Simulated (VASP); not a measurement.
# Quasiparticle energies of HgS in VASP, part 2 of 4

How does the gap of HgS change from the starting functional to GW? The cell has space group P3_221, a computed entry that need not be the common form of this compound. The start is a computed cell from the Materials Project.

VASP 6.6.1, plane waves and PAW; the level of theory is named at each step.

So far, gap on the k-mesh (eV): step 3 (ground state) 1.71.

**4. Empty bands, functional PBE**

Level of this step: PBE; plane waves and PAW (Hg_sv_GW, S_GW) (VASP).

The next step needs empty bands that the ground-state run didn't converge, so the Hamiltonian is diagonalised exactly for NBANDS bands, in a single step. LOPTICS writes the k-derivatives of the orbitals (WAVEDER), which give the long-wavelength limit of the screening.

File INCAR:

```
SYSTEM = HgS
PREC = Accurate
ENCUT = 330
ISMEAR = 0
SIGMA = 0.01
LREAL = .FALSE.
GGA = PE
NBANDS = 496
ALGO = Exact
NELM = 1
LWAVE = .TRUE.
LCHARG = .FALSE.
LOPTICS = .TRUE.
NEDOS = 1000
CSHIFT = 0.1
```

File POSCAR:

```
HgS
1.0
    4.4307081365      0.0000000000      0.0000000000
   -2.2153540683      3.8371058030      0.0000000000
    0.0000000000      0.0000000000      9.7455910000
Hg S
3 3
Direct
    0.2397841910      0.0000000000      0.6666666700
    0.7602158090      0.7602158090      0.0000000000
    0.0000000000      0.2397841910      0.3333333300
    0.5450416270      0.0000000000      0.1666666700
    0.4549583730      0.4549583730      0.5000000000
    0.0000000000      0.5450416270      0.8333333300
```

File KPOINTS:

```
Automatic mesh
0
Gamma
3 3 2
0 0 0
```

Potentials, in the order of the species: Hg_sv_GW and S_GW (PBE family, release 64).

On the command line:

```bash
> mpirun -np 8 vasp_std
```

Output:

```text
[banner, memory and clock lines left out]
running    8 mpi-ranks, on    1 nodes
 distrk:  each k-point on    8 cores,    1 groups
 distr:  one band on    1 cores,    8 groups

 POSCAR found type information on POSCAR HgS
 POSCAR found :  2 types and       6 ions
 [... a notice as in an earlier step ...]

 LDA part: xc-table for (Slater+PW92), standard interpolation
 found WAVECAR, reading the header
  number of bands has changed, file:    48 present:   496
  trying to continue reading WAVECAR, but it might fail
 POSCAR, INCAR and KPOINTS ok, starting setup
 FFT: planning ... GRIDC
 FFT: planning ... GRID_SOFT
 FFT: planning ... GRID
 reading WAVECAR
 random initialization beyond band           48
 the WAVECAR file was read successfully
 initial charge from wavefunction
 entering main loop
       N       E                     dE             d eps       ncg     rms          rms(c)
DIA:   1    -0.135428031214E+02   -0.13543E+02    0.00000E+00     0   0.000E+00
   1 F= -.13542803E+02 E0= -.13542803E+02  d E =-.246767E-33
 writing wavefunctions
 optical routines
 imaginary and real dielectric function
 recalculating local potential from charge density
 direction            1
 direction            2
 direction            3
```

Elapsed: 51 s, on 8 MPI ranks of AMD EPYC 7R43, shared host; peak memory 2 GiB; 6.7 min of CPU time.

Parts of OUTCAR (step 4):

```text
 Found      6 irreducible k-points:

   k-points           NKPTS =      6   k-points in BZ     NKDIM =      6   number of bands    NBANDS=    496

   NELECT =      78.0000    total number of electrons

 E-fermi :   2.3709

 k-point     4 :       0.0000    0.0000    0.5000
  band No.  band energies     occupation
    ...
     35       1.1506      2.00000
     36       1.1506      2.00000
     37       2.2166      2.00000
     38       2.2873      2.00000
     39       2.2873      2.00000
     40       4.7727      0.00000
     41       4.7727      0.00000
     42       5.5419      0.00000
     43       6.8400      0.00000
     44       8.0551      0.00000
    ...

  Total       -0.9414453     -0.9414453     -1.4709556      0.0000000      0.0000000      0.0000000
  in kB       -9.1037550     -9.1037550    -14.2241082      0.0000000      0.0000000      0.0000000
  external PRESSURE =     -10.8105394 kB  Pullay stress =       0.0000000 kB

 POSITION                                       TOTAL-FORCE (eV/Angst)
 -----------------------------------------------------------------------------------
      1.06241      0.00000      6.49706        -0.016341     -0.000000      0.000000
      1.68415      2.91703      0.00000         0.008170      0.014152      0.000000
     -0.53121      0.92008      3.24853         0.008170     -0.014152     -0.000000
      2.41492      0.00000      1.62427         0.017950     -0.000000      0.000000
      1.00789      1.74572      4.87280        -0.008975     -0.015545      0.000000
     -1.20746      2.09138      8.12133        -0.008975      0.015545      0.000000
 -----------------------------------------------------------------------------------
    total drift:                               -0.000072      0.000033     -0.000000

  FREE ENERGIE OF THE ION-ELECTRON SYSTEM (eV)
  ---------------------------------------------------
  free  energy   TOTEN  =       -13.5428031214 eV

  energy  without entropy=      -13.5428031214  energy(sigma->0) =      -13.54280312

 plasma frequency squared (from intraband transitions) (eV^2)
  --------------------------------------------------------------------------------------
       0.000      -0.000       0.000
      -0.000       0.000       0.000
       0.000       0.000       0.000

[... 14 parts as in an earlier step ...]
```

WAVECAR now holds 496 bands for 78 electrons. Its independent-particle dielectric tensor has xx, yy, zz = 7.5, 7.5, 8.7 on this mesh. It isn't tested for convergence in mesh or bands and lacks local fields, and at a small direct gap a coarse mesh makes it too large, which overscreens the GW step.

**5. evGW0**

This step: evGW0 on PBE; plane waves and PAW (Hg_sv_GW, S_GW) (VASP 6.6.1).

The lowest NBANDSGW levels in G are updated for four passes while W stays fixed, so the result depends less on the starting levels.

File INCAR:

```
SYSTEM = HgS
PREC = Accurate
ENCUT = 330
ISMEAR = 0
SIGMA = 0.01
LREAL = .FALSE.
GGA = PE
NBANDS = 496
ALGO = EVGW0
NELMGW = 4
ENCUTGW = 120
NOMEGA = 48
PRECFOCK = Fast
NBANDSGW = 48
LWAVE = .FALSE.
LCHARG = .FALSE.
```

POSCAR is that of step 4.

KPOINTS is that of step 4.

On the command line:

```bash
> mpirun -np 8 vasp_std
```

Output:

```text
[banner, memory and clock lines left out]
running    8 mpi-ranks, on    1 nodes
 distrk:  each k-point on    8 cores,    1 groups
 distr:  one band on    1 cores,    8 groups

 POSCAR found type information on POSCAR HgS
 POSCAR found :  2 types and       6 ions
 [... a notice as in an earlier step ...]

|                                                                             |
|           W    W    AA    RRRRR   N    N  II  N    N   GGGG   !!!           |
|           W    W   A  A   R    R  NN   N  II  NN   N  G    G  !!!           |
|           W    W  A    A  R    R  N N  N  II  N N  N  G       !!!           |
|           W WW W  AAAAAA  RRRRR   N  N N  II  N  N N  G  GGG   !            |
|           WW  WW  A    A  R   R   N   NN  II  N   NN  G    G                |
|           W    W  A    A  R    R  N    N  II  N    N   GGGG   !!!           |
|                                                                             |
|     The default for ENCUTGWSOFT is different in this version of VASP.       |
|     please manually set ENCUTGWSOFT =120 in the INCAR file.                 |
|                                                                             |

 LDA part: xc-table for (Slater+PW92), standard interpolation
 found WAVECAR, reading the header
 POSCAR, INCAR and KPOINTS ok, starting setup
 FFT: planning ... GRIDC
 FFT: planning ... GRID_SOFT
 FFT: planning ... GRID
 reading WAVECAR
 the WAVECAR file was read successfully
 initial charge from wavefunction
 available memory per node:     93.66 GB, setting MAXMEM to     95907

 The Fermi energy was updated, please check that it is located mid-gap
 values below the HOMO (VB) or above the LUMO (CB) will cause erroneous energies
 E-fermi :   3.1405

 calculate exact exchange contribution
 the WAVEDER file was read successfully
|                                                                             |
|           W    W    AA    RRRRR   N    N  II  N    N   GGGG   !!!           |
|           W    W   A  A   R    R  NN   N  II  NN   N  G    G  !!!           |
|           W    W  A    A  R    R  N N  N  II  N N  N  G       !!!           |
|           W WW W  AAAAAA  RRRRR   N  N N  II  N  N N  G  GGG   !            |
|           WW  WW  A    A  R   R   N   NN  II  N   NN  G    G                |
|           W    W  A    A  R    R  N    N  II  N    N   GGGG   !!!           |
|                                                                             |
|     Automatic setting of frequency mesh for GW failed. Frequency mesh       |
|     properly not suitable for determining QP energies. Consider             |
|     increasing number of kpoints.                                           |
|                                                                             |

energies w=
    0.000    0.000    1.636    0.000    3.266    0.000    4.883    0.000
    6.484    0.000    8.063    0.000    9.617    0.000   11.145    0.000
   12.646    0.000   14.120    0.000   15.568    0.000   16.992    0.000
   18.396    0.000   19.782    0.000   21.154    0.000   22.516    0.000
   23.873    0.000   25.230    0.000   26.592    0.000   27.965    0.000
   29.354    0.000   30.767    0.000   32.211    0.000   33.693    0.000
   35.222    0.000   36.810    0.000   38.466    0.000   40.205    0.000
   42.041    0.000   43.993    0.000   46.083    0.000   48.335    0.000
   50.781    0.000   53.461    0.000   56.421    0.000   59.722    0.000
   63.442    0.000   67.680    0.000   72.571    0.000   78.293    0.000
   85.097    0.000   93.336    0.000  103.533    0.000  116.490    0.000
  133.504    0.000  156.815    0.000  190.659    0.000  244.123    0.000
 responsefunction array rank=     504
 LDA part: xc-table for (Slater+PW92), standard interpolation

 min. memory requirement per mpi rank    366.8 MB, per node   2934.7 MB

 allocating   6 responsefunctions rank=   504
 shmem allocating  48 responsefunctions rank=   504
 response function shared by NCSHMEM nodes    1
 Doing            6  frequencies on each core in blocks of           48
NQ=   1    0.0000    0.0000    0.0000,
|.........|.........|.........|.........|.........|.........|.........|.........
 performed        927000 updates of chi_q(r,r)
 total number of BLAS operations       1745.04 Gflops
NQ=   2    0.3333   -0.0000    0.0000,
|.........|.........|.........|.........|.........|.........|.........|.........
 performed       2425000 updates of chi_q(r,r)
 total number of BLAS operations       4778.55 Gflops
NQ=   3    0.3333    0.3333    0.0000,
|.........|.........|.........|.........|.........|.........|.........|.........
 performed       3447000 updates of chi_q(r,r)
 total number of BLAS operations       6710.74 Gflops
NQ=   4    0.0000    0.0000    0.5000,
|.........|.........|.........|.........|.........|.........|.........|.........
 performed       4374000 updates of chi_q(r,r)
 total number of BLAS operations       8462.98 Gflops
NQ=   5    0.3333   -0.0000    0.5000,
|.........|.........|.........|.........|.........|.........|.........|.........
 performed       5872000 updates of chi_q(r,r)
 total number of BLAS operations      11294.90 Gflops
NQ=   6    0.3333    0.3333    0.5000,
|.........|.........|.........|.........|.........|.........|.........|.........
 performed       6894000 updates of chi_q(r,r)
 total number of BLAS operations      13372.87 Gflops
 resolving degeneracies of screened two electron integrals

 calculate QP shifts <psi_nk| G(iteration)W_0 |psi_nk>: iteration 1
 allocating   6 responsefunctions rank=   504
 shmem allocating  48 responsefunctions rank=   504
 response function shared by NCSHMEM nodes    1
 Doing            6  frequencies on each core in blocks of           48
NQ=   1    0.0000    0.0000    0.0000,
|.........|.........|.........|.........|.........|.........|.........|.........
 performed        927000 updates of chi_q(r,r)
 total number of BLAS operations       1745.04 Gflops
NQ=   2    0.3333   -0.0000    0.0000,
|.........|.........|.........|.........|.........|.........|.........|.........
 performed       2425000 updates of chi_q(r,r)
 total number of BLAS operations       4778.55 Gflops
NQ=   3    0.3333    0.3333    0.0000,
|.........|.........|.........|.........|.........|.........|.........|.........
 performed       3447000 updates of chi_q(r,r)
 total number of BLAS operations       6710.74 Gflops
NQ=   4    0.0000    0.0000    0.5000,
|.........|.........|.........|.........|.........|.........|.........|.........
 performed       4374000 updates of chi_q(r,r)
 total number of BLAS operations       8462.98 Gflops
NQ=   5    0.3333   -0.0000    0.5000,
|.........|.........|.........|.........|.........|.........|.........|.........
 performed       5872000 updates of chi_q(r,r)
 total number of BLAS operations      11294.90 Gflops
NQ=   6    0.3333    0.3333    0.5000,
|.........|.........|.........|.........|.........|.........|.........|.........
 performed       6894000 updates of chi_q(r,r)
 total number of BLAS operations      13372.87 Gflops
 resolving degeneracies of screened two electron integrals

 calculate QP shifts <psi_nk| G(iteration)W_0 |psi_nk>: iteration 2
 allocating   6 responsefunctions rank=   504
 shmem allocating  48 responsefunctions rank=   504
 response function shared by NCSHMEM nodes    1
 Doing            6  frequencies on each core in blocks of           48
NQ=   1    0.0000    0.0000    0.0000,
|.........|.........|.........|.........|.........|.........|.........|.........
 performed        927000 updates of chi_q(r,r)
 total number of BLAS operations       1745.04 Gflops
NQ=   2    0.3333   -0.0000    0.0000,
|.........|.........|.........|.........|.........|.........|.........|.........
 performed       2425000 updates of chi_q(r,r)
 total number of BLAS operations       4778.55 Gflops
NQ=   3    0.3333    0.3333    0.0000,
|.........|.........|.........|.........|.........|.........|.........|.........
 performed       3447000 updates of chi_q(r,r)
 total number of BLAS operations       6710.74 Gflops
NQ=   4    0.0000    0.0000    0.5000,
|.........|.........|.........|.........|.........|.........|.........|.........
 performed       4374000 updates of chi_q(r,r)
 total number of BLAS operations       8462.98 Gflops
NQ=   5    0.3333   -0.0000    0.5000,
|.........|.........|.........|.........|.........|.........|.........|.........
 performed       5872000 updates of chi_q(r,r)
 total number of BLAS operations      11294.90 Gflops
NQ=   6    0.3333    0.3333    0.5000,
|.........|.........|.........|.........|.........|.........|.........|.........
 performed       6894000 updates of chi_q(r,r)
 total number of BLAS operations      13372.87 Gflops
 resolving degeneracies of screened two electron integrals

 calculate QP shifts <psi_nk| G(iteration)W_0 |psi_nk>: iteration 3
 allocating   6 responsefunctions rank=   504
 shmem allocating  48 responsefunctions rank=   504
 response function shared by NCSHMEM nodes    1
 Doing            6  frequencies on each core in blocks of           48
NQ=   1    0.0000    0.0000    0.0000,
|.........|.........|.........|.........|.........|.........|.........|.........
 performed        927000 updates of chi_q(r,r)
 total number of BLAS operations       1745.04 Gflops
NQ=   2    0.3333   -0.0000    0.0000,
|.........|.........|.........|.........|.........|.........|.........|.........
 performed       2425000 updates of chi_q(r,r)
 total number of BLAS operations       4778.55 Gflops
NQ=   3    0.3333    0.3333    0.0000,
|.........|.........|.........|.........|.........|.........|.........|.........
 performed       3447000 updates of chi_q(r,r)
 total number of BLAS operations       6710.74 Gflops
NQ=   4    0.0000    0.0000    0.5000,
|.........|.........|.........|.........|.........|.........|.........|.........
 performed       4374000 updates of chi_q(r,r)
 total number of BLAS operations       8462.98 Gflops
NQ=   5    0.3333   -0.0000    0.5000,
|.........|.........|.........|.........|.........|.........|.........|.........
 performed       5872000 updates of chi_q(r,r)
 total number of BLAS operations      11294.90 Gflops
NQ=   6    0.3333    0.3333    0.5000,
|.........|.........|.........|.........|.........|.........|.........|.........
 performed       6894000 updates of chi_q(r,r)
 total number of BLAS operations      13372.87 Gflops
 resolving degeneracies of screened two electron integrals

 calculate QP shifts <psi_nk| G(iteration)W_0 |psi_nk>: iteration 4
 entering main loop
```

It took 26 min on 8 MPI ranks; peak memory 3.5 GiB.

**Correction: the frequency grid was too coarse**

One thing was left open. The log of the run of step 5 says:

```text
 -----------------------------------------------------------------------------
|                                                                             |
|           W    W    AA    RRRRR   N    N  II  N    N   GGGG   !!!           |
|           W    W   A  A   R    R  NN   N  II  NN   N  G    G  !!!           |
|           W    W  A    A  R    R  N N  N  II  N N  N  G       !!!           |
|           W WW W  AAAAAA  RRRRR   N  N N  II  N  N N  G  GGG   !            |
|           WW  WW  A    A  R   R   N   NN  II  N   NN  G    G                |
|           W    W  A    A  R    R  N    N  II  N    N   GGGG   !!!           |
|                                                                             |
|     Automatic setting of frequency mesh for GW failed. Frequency mesh       |
|     properly not suitable for determining QP energies. Consider             |
|     increasing number of kpoints.                                           |
|                                                                             |
 -----------------------------------------------------------------------------
```

NOMEGA = 48 has to cover frequencies up to 244 eV, and near 10 eV its points are 1.53 eV apart. Its first step, 1.64 eV, is too large beside a starting gap of 1.71 eV. The warning suggests more k points, but the grid itself can be refined on the same mesh. Unless CSHIFT is set, fewer frequencies also mean a wider broadening of the response, and a wide broadening shifts the quasiparticle levels.

The cure is more frequencies, with the end of the grid's dense part (OMEGAMAX) set by hand. CSHIFT is fixed as well, or the broadening would change with every grid. After a fresh ground state and empty bands, the GW step runs with these changes:

```diff
-NOMEGA = 48
+NOMEGA = 384
+MAXMEM = 1400
+OMEGAMAX = 30
+CSHIFT = 0.2
```

MAXMEM only caps each rank's memory. Started by `mpirun -np 31 vasp_std`, it gives these band edges in OUTCAR:

```text
 k-point   4 :       0.0000    0.0000    0.5000
  band No. old QP-enery  QP-energies   sigma(KS)   T+V_ion+V_H  V^pw_x(r,r')   Z            occupation Imag(sigma)
    ...
     39       1.4813       1.4724     -14.9873      16.4564     -17.4305       0.7286       2.0000       0.0492
    ...
 k-point   1 :       0.0000    0.0000    0.0000
  band No. old QP-enery  QP-energies   sigma(KS)   T+V_ion+V_H  V^pw_x(r,r')   Z            occupation Imag(sigma)
    ...
     40       4.3798       4.3743     -13.9060      18.2787     -11.0051       0.7673       0.0000      -0.0348
```

All runs of the test:

| run | NOMEGA | OMEGAMAX (eV) | CSHIFT (eV) | spacing near 10 eV (eV) | grid warning | gap (eV) | wall time |
| --- | --- | --- | --- | --- | --- | --- | --- |
| first run | 48 | default | default | 1.53 | yes | 3.476 | 26 min |
| the same again | 48 | default | default | 1.53 | yes | 3.480 | 7.3 min |
| test | 192 | 30 | 0.4 | 0.30 | no | 2.920 | 13 min |
| test | 192 | 30 | 0.2 | 0.30 | no | 2.901 | 13 min |
| rerun | 384 | 30 | 0.2 | 0.15 | no | 2.902 | 19 min |

Doubling the grid from 192 to 384 points moves the gap by 1 meV, and the warning is gone. Halving the broadening from 0.4 to 0.2 eV moves it by 19 meV. The rerun is thus converged in the frequency integration to about 0.02 eV. The first run was on 8 MPI ranks of AMD EPYC 7R43 (Zen 3), shared host. The new runs used another build of VASP 6.6.1, on 31 MPI ranks of AMD EPYC (Zen 4) in a virtual machine, shared host.

The quasiparticle gap on this mesh is 2.90 eV, not 3.48 eV: the first grid put it 0.57 eV (20 %) too high. The GW correction to the starting gap is +1.20 eV in place of +1.77 eV. The smallest direct gap goes from 3.49 to 2.91 eV. Any other number above that rests on the quasiparticle levels is still that of the coarse grid. The reruns keep the bands, response cutoff and k mesh of the first, so they say nothing about convergence in those.

[end of part 2 of 4]

[Lines on the potential files, build, host, timing and source positions are cut from VASP's logs without a mark.]

[Logs are printed without paths, hosts, clocks, repeated set-up lines and the standing remarks that a program may print on its own settings, such as how far it seeks lower states.]

[Hosts, paths, dates, database ids (printed as entryN), source tags and the programs' standing remarks are cut or masked in the printed files.]

[Pressures printed for these runs are not shown converged in the cutoff: they can be off by several GPa and have the wrong sign.]

[In band tables of VASP the shares of atoms and orbitals are scaled to a sum of 1 inside the atoms' spheres.]
